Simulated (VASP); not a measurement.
# Mg9O8 (a cell with a defect) in VASP: a series of runs, part 2 of 2

VASP 6.6.1. Earlier steps stand in the parts before.

## Step 5: Single point, PBE

Input file INCAR:

```
SYSTEM = Mg9O8
PREC = Accurate
ENCUT = 520
EDIFF = 1E-6
ISMEAR = 0
SIGMA = 0.05
LREAL = Auto
LASPH = .True.
NELM = 120
ALGO = Normal
ISIF = 2
LWAVE = .False.
LCHARG = .False.
GGA = PE
NBANDS = 83
GGA_COMPAT = .False.
```

Input file KPOINTS:

```
regular mesh
0
Gamma
  2 2 2
  0 0 0
```

Input file POSCAR:

```
Mg9O8
1.0
    0.0000000000      4.0260000000      4.0260000000
    4.0260000000      0.0000000000      4.0260000000
    4.0260000000      4.0260000000      0.0000000000
Mg O
9 8
Direct
    0.0007779434     -0.0155178838      0.0143397914
    0.0408107303     -0.0259212618      0.5004453552
    0.0102193244      0.4936679086     -0.0031475410
   -0.0000545206      0.4898841282      0.5122730999
    0.4780301788      0.0003508445      0.0449834824
    0.4853938152     -0.0262425484      0.5009658470
    0.5003397914      0.4938686041     -0.0029796324
    0.4815977397      0.6114280924      0.4260224789
    0.5972239195      0.1925537755      0.6135366369
    0.2421265524      0.2578900894      0.2591970939
    0.2270291853      0.2159623696      0.7821896423
    0.2351733731      0.7515789866      0.2390951316
    0.2386381023      0.7494073522      0.7742071535
    0.7654077248      0.2357318679      0.2353558122
    0.7755694237      0.2170475658      0.7813344511
    0.7751592151      0.7509629906      0.2399461003
    0.7403277447      0.7687373323      0.7518212866
```

Potentials or basis: VASP PAW PBE potentials, release 64 (Mg_sv, O).

Command:

```
$ cat potpaw_PBE.64/Mg_sv/POTCAR potpaw_PBE.64/O/POTCAR > POTCAR
$ mpirun -np 1 vasp_std > vasp.out
```

OUTCAR:

```text
SYSTEM = Mg9O8
   PREC = Accurate
   ENCUT = 520
   EDIFF = 1E-6
   ISMEAR = 0
   LREAL = Auto
   LASPH = .True.
   NELM = 120
   ISIF = 2
   GGA = PE

 ion  position               nearest neighbor table
   1  0.001  0.984  0.014-  11 1.84  15 1.85  16 1.85  12 1.85  14 1.90  13 1.91
   2  0.041  0.974  0.500-  13 1.91  10 1.97  12 1.97  17 2.05   9 2.09  15 2.11
   3  0.010  0.494  0.997-  13 1.95  10 1.99  11 2.00  16 2.02  14 2.03  17 2.08
   4  1.000  0.490  0.512-  10 1.95  12 2.01  16 2.01  11 2.01  15 2.01  17 2.09
   5  0.478  0.000  0.045-  10 1.90  12 2.00  16 2.00   9 2.02  11 2.08  15 2.08  17 2.12   8 2.19

   6  0.485  0.974  0.501-  13 1.91  10 1.97  16 1.97  17 2.05   9 2.09  11 2.11
   7  0.500  0.494  0.997-  13 1.96  10 1.99  15 2.00  12 2.01  14 2.03  17 2.08
   8  0.482  0.611  0.426-  12 1.81  16 1.81   9 1.96  13 2.05   5 2.19
   9  0.597  0.193  0.614-  11 1.79  15 1.79  14 1.80   8 1.96  17 1.97   5 2.02   6 2.09   2 2.09

  10  0.242  0.258  0.259-   5 1.90   4 1.95   6 1.97   2 1.97   7 1.99   3 1.99
  11  0.227  0.216  0.782-   9 1.79   1 1.84   3 2.00   4 2.01   5 2.08   6 2.11
  12  0.235  0.752  0.239-   8 1.81   1 1.85   2 1.97   5 2.00   4 2.01   7 2.01
  13  0.239  0.749  0.774-   6 1.91   2 1.91   1 1.91   3 1.95   7 1.96   8 2.05
  14  0.765  0.236  0.235-   9 1.80   1 1.90   3 2.03   7 2.03
  15  0.776  0.217  0.781-   9 1.79   1 1.85   7 2.00   4 2.01   5 2.08   2 2.11
  16  0.775  0.751  0.240-   8 1.81   1 1.85   6 1.97   5 2.00   4 2.01   3 2.02
  17  0.740  0.769  0.752-   9 1.97   2 2.05   6 2.05   7 2.08   3 2.08   4 2.09   5 2.12

  LATTYP: Found a face centered cubic cell.
 ALAT       =     8.0520000000

  Lattice vectors:

 A1 = (   0.0000000000,   4.0260000000,   4.0260000000)
 A2 = (   4.0260000000,   0.0000000000,   4.0260000000)
 A3 = (   4.0260000000,   4.0260000000,   0.0000000000)

Analysis of symmetry for initial positions (statically):
=====================================================================
 Subroutine PRICEL returns:
 Original cell was already a primitive cell.

 Routine SETGRP: Setting up the symmetry group for a
 face centered cubic supercell.

 Subroutine GETGRP returns: Found  1 space group operations
 (whereof  1 operations were pure point group operations)
 out of a pool of 48 trial point group operations.

The static configuration has the point symmetry C_1 .

Analysis of symmetry for dynamics (positions and initial velocities):
=====================================================================
 Subroutine PRICEL returns:
 Original cell was already a primitive cell.

 Routine SETGRP: Setting up the symmetry group for a
 face centered cubic supercell.

 Subroutine GETGRP returns: Found  1 space group operations
 (whereof  1 operations were pure point group operations)
 out of a pool of 48 trial point group operations.

The dynamic configuration has the point symmetry C_1 .

 Subroutine INISYM returns: Found  1 space group operations
 (whereof  1 operations are pure point group operations),
 and found     1 'primitive' translations

----------------------------------------------------------------------------------------

                                     Primitive cell

  volume of cell :     130.5123

  direct lattice vectors                    reciprocal lattice vectors
[... 79 lines left out ...]
  0.500000  0.500000  0.000000      1.000000
  0.000000  0.500000  0.500000      1.000000
  0.500000  0.000000  0.500000      1.000000
   k-points           NKPTS =      8   k-points in BZ     NKDIM =      8   number of bands    NBANDS=     83
   number of dos      NEDOS =    301   number of ions     NIONS =     17
   total plane-waves  NPLWV =  74088
   dimension x,y,z NGX =    42 NGY =   42 NGZ =   42
   dimension x,y,z NGXF=    84 NGYF=   84 NGZF=   84
   ions per type =               9   8
   NGX,Y,Z   is equivalent  to a cutoff of  12.26, 12.26, 12.26 a.u.
   NGXF,Y,Z  is equivalent  to a cutoff of  24.53, 24.53, 24.53 a.u.
 SYSTEM =  Mg9O8
   PREC   = accura    normal or accurate (medium, high low for compatibility)
   ISTART =      0    job   : 0-new  1-cont  2-samecut
   ICHARG =      2    charge: 1-file 2-atom 10-const
   ISPIN  =      1    spin polarized calculation?
   LNONCOLLINEAR =      F non collinear calculations
   LSORBIT =      F    spin-orbit coupling
   LASPH  =      T    aspherical Exc in radial PAW
   ENCUT  =  520.0 eV  38.22 Ry    6.18 a.u.  10.59 10.59 10.59*2*pi/ulx,y,z
   NELM   =    120;   NELMIN=  2; NELMDL= -5     # of ELM steps
   EDIFF  = 0.1E-05   stopping-criterion for ELM
   LREAL  =      T    real-space projection
   EDIFFG = 0.1E-04   stopping-criterion for IOM
   NSW    =      0    number of steps for IOM
   IBRION =     -1    ionic relax: 0-MD 1-quasi-New 2-CG
   NFREE  =      0    steps in history (QN), initial steepest desc. (CG)
   ISIF   =      2    stress and relaxation
   ISYM   =      2    0-nonsym 1-usesym 2-fastsym
   POTIM  = 0.5000    time-step for ionic-motion
   TEBEG  =    0.0;   TEEND  =   0.0 temperature during run
   PSTRESS=    0.0 pullay stress
   NELECT =     138.0000    total number of electrons
   NUPDOWN=      -1.0000    fix difference up-down
   EMIN   =  10.00;   EMAX   =-10.00  energy-range for DOS
   EFERMI =   0.00;   METHOD = LEGACY
   ISMEAR =     0;   SIGMA  =   0.05  broadening in eV -4-tet -1-fermi 0-gaus
   EFERMI_NEDOS =   21; number of points for ismear=-14 and -15
   IALGO  =     38    algorithm
   IMIX   =      4    mixing-type and parameters
     AMIX     =   0.40;   BMIX     =  1.00
     AMIX_MAG =   1.60;   BMIX_MAG =  1.00
  volume/ion in A,a.u.               =       7.68        51.81
  Fermi-wavevector in a.u.,A,eV,Ry     =   1.667826  3.151734 37.846561  2.781644
  Thomas-Fermi vector in A             =   2.753780
   LORBIT       =      0    0 simple, 1 ext, 2 COOP (PROOUT), +10 PAW based schemes
   GGA     = PE    functional components
   LHFCALC =     F    Hartree Fock is set to
   AEXX    =    0.0000 exact exchange contribution
   IVDW    =     0    specifies the selected vdW correction
   LEPSILON=     F    determine dielectric tensor
   LRPA    =     F    only Hartree local field effects (RPA)
 non-spin polarized calculation
 Gauss-broadening in eV      SIGMA  =   0.05
  energy-cutoff  :      520.00
  volume of cell :      130.51
 maximum number of plane-waves:      3527
   NGX = 21   NGY = 21   NGZ = 21

 number of electron     138.0000067 magnetization

 Free energy of the ion-electron system (eV)
  ---------------------------------------------------
  ext. energy  EPLUGINS =         0.00000000
  ---------------------------------------------------
  free energy    TOTEN  =       -73.79617104 eV

  energy without entropy =      -73.78678894  energy(sigma->0) =      -73.79147999

 E-fermi :  11.9327     XC(G=0): -12.5003

 val. band max:       11.9097486087   @ k =   0.5000   0.5000   0.0000
 cond. band min:      11.9331136162   @ k =   0.0000   0.5000   0.5000
 fundamental gap:      0.0233650075
 Fermi energy:        11.9326503970

 k-point     1 :       0.0000    0.0000    0.0000
  band No.  band energies     occupation
      1     -68.3085      2.00000
      2     -68.1415      2.00000
      3     -67.9763      2.00000
      4     -67.9662      2.00000
      5     -67.1175      2.00000
      6     -67.1075      2.00000
[... 661 lines left out ...]
     80      16.8052      0.00000
     81      17.1714      0.00000
 [bands above 81 left out]

------------------------ aborting loop because EDIFF is reached ----------------------------------------

  FORCE on cell =-STRESS in cart. coord.  units (eV):
  Direction    XX          YY          ZZ          XY          YZ          ZX
  --------------------------------------------------------------------------------------
  -------------------------------------------------------------------------------------
  Total       64.4754273     72.3313263     72.5604624     -2.2263558     -4.2644447      2.2348146
  in kB      791.5047110    887.9442587    890.7571498    -27.3308940    -52.3506119     27.4347352
  external PRESSURE =     856.7353732 kB  Pullay stress =       0.0000000 kB

 VOLUME and BASIS-vectors are now :
 -----------------------------------------------------------------------------
  energy-cutoff  :      520.00
  volume of cell :      130.51
      direct lattice vectors                 reciprocal lattice vectors
     0.000000000  4.026000000  4.026000000    -0.124192747  0.124192747  0.124192747
     4.026000000  0.000000000  4.026000000     0.124192747 -0.124192747  0.124192747
     4.026000000  4.026000000  0.000000000     0.124192747  0.124192747 -0.124192747

 POSITION                                       TOTAL-FORCE (eV/Angst)
 -----------------------------------------------------------------------------------
      4.02126      0.06086      3.96666        -0.153024      0.035295     -0.034336
      5.93643      2.17910      4.08595         0.095809     -0.238154      0.119744
      6.00083      4.05447      2.02865         0.071619     -0.059154     -0.146127
      4.03469      6.08819      5.99805         0.011850     -0.012171      0.010485
      0.18252      2.10565      1.92596        -0.145337      0.023400     -0.030191
      5.93724      3.97108      5.87454         0.092755     -0.119380      0.246963
[... 9 lines left out ...]
      3.98940      4.08681      6.14417        -0.045287     -0.023879     -0.061660
      6.12177      6.00739      6.07550        -0.092428     -0.031215      0.033394
 -----------------------------------------------------------------------------------
    total drift:                                0.020313      0.006889     -0.005523

  FREE ENERGIE OF THE ION-ELECTRON SYSTEM (eV)
  ---------------------------------------------------
  free  energy   TOTEN  =       -73.7961710448 eV

  energy  without entropy=      -73.7867889358  energy(sigma->0) =      -73.79147999
```

It took 3.1 min on 1 thread of Intel Xeon Platinum 8488C (Sapphire Rapids), shared host; peak memory 0.27 GiB.

Results:

```
Free energy            : -73.7962 eV
Largest force          : 0.956 eV/Å
Band gap on the k mesh : zero (band 69 reaches 11.93 eV, above the bottom of band 70 at 11.64 eV)
```

Forces on the atoms (eV/Å):
```
Mg  -0.153  0.035 -0.034
Mg   0.096 -0.238  0.120
Mg   0.072 -0.059 -0.146
Mg   0.012 -0.012  0.010
Mg  -0.145  0.023 -0.030
Mg   0.093 -0.119  0.247
Mg   0.074  0.151  0.058
Mg   0.863  0.292 -0.291
Mg  -0.191  0.058 -0.066
O   -0.006 -0.094  0.092
O   -0.048 -0.025 -0.009
O   -0.039  0.068  0.018
O   -0.296 -0.057  0.063
O   -0.144  0.020 -0.027
O   -0.050  0.012  0.024
O   -0.045 -0.024 -0.062
O   -0.092 -0.031  0.033
```

Caveat: the k points lie up to 0.68 Å⁻¹ apart; the cutoff is under 1.25 times the usual one of these potentials, so pressure, stress and relaxed cells hold a basis-set (Pulay) error.

The «fundamental gap» in VASP's log is the distance between the sampled levels on either side of the Fermi energy, which even a metal has on a finite mesh.

Checking the settings:

There is a fault in the input of the VASP run above. ENCUT = 520 eV leaves little margin over the default cutoff (ENMAX) of the Mg_sv potential. An incomplete basis shows most in the stress, where it acts as a false pressure (Pulay stress), and so also in a relaxed cell. The usual choice for stresses is about 1.3 times the largest ENMAX.

The run was repeated with this line in the INCAR, and nothing else changed:

```
ENCUT = 650
```

|  | first run | second run |
| --- | --- | --- |
| pressure (GPa) | 85.67 | 87.27 |
| largest force on an atom, counting any that are held fixed (eV/Å) | 0.956 | 0.957 |

With the change the pressure rises by 1.60 GPa. As far as this setting goes, the second run's values are the better ones. The other settings and the input cell are as before, and weren't tested.

Both runs used VASP 6.6.1, the later one in a build with local bug fixes that don't change this comparison. The second took 219 s on one core of an Intel Xeon Platinum 8375C, on a shared host.
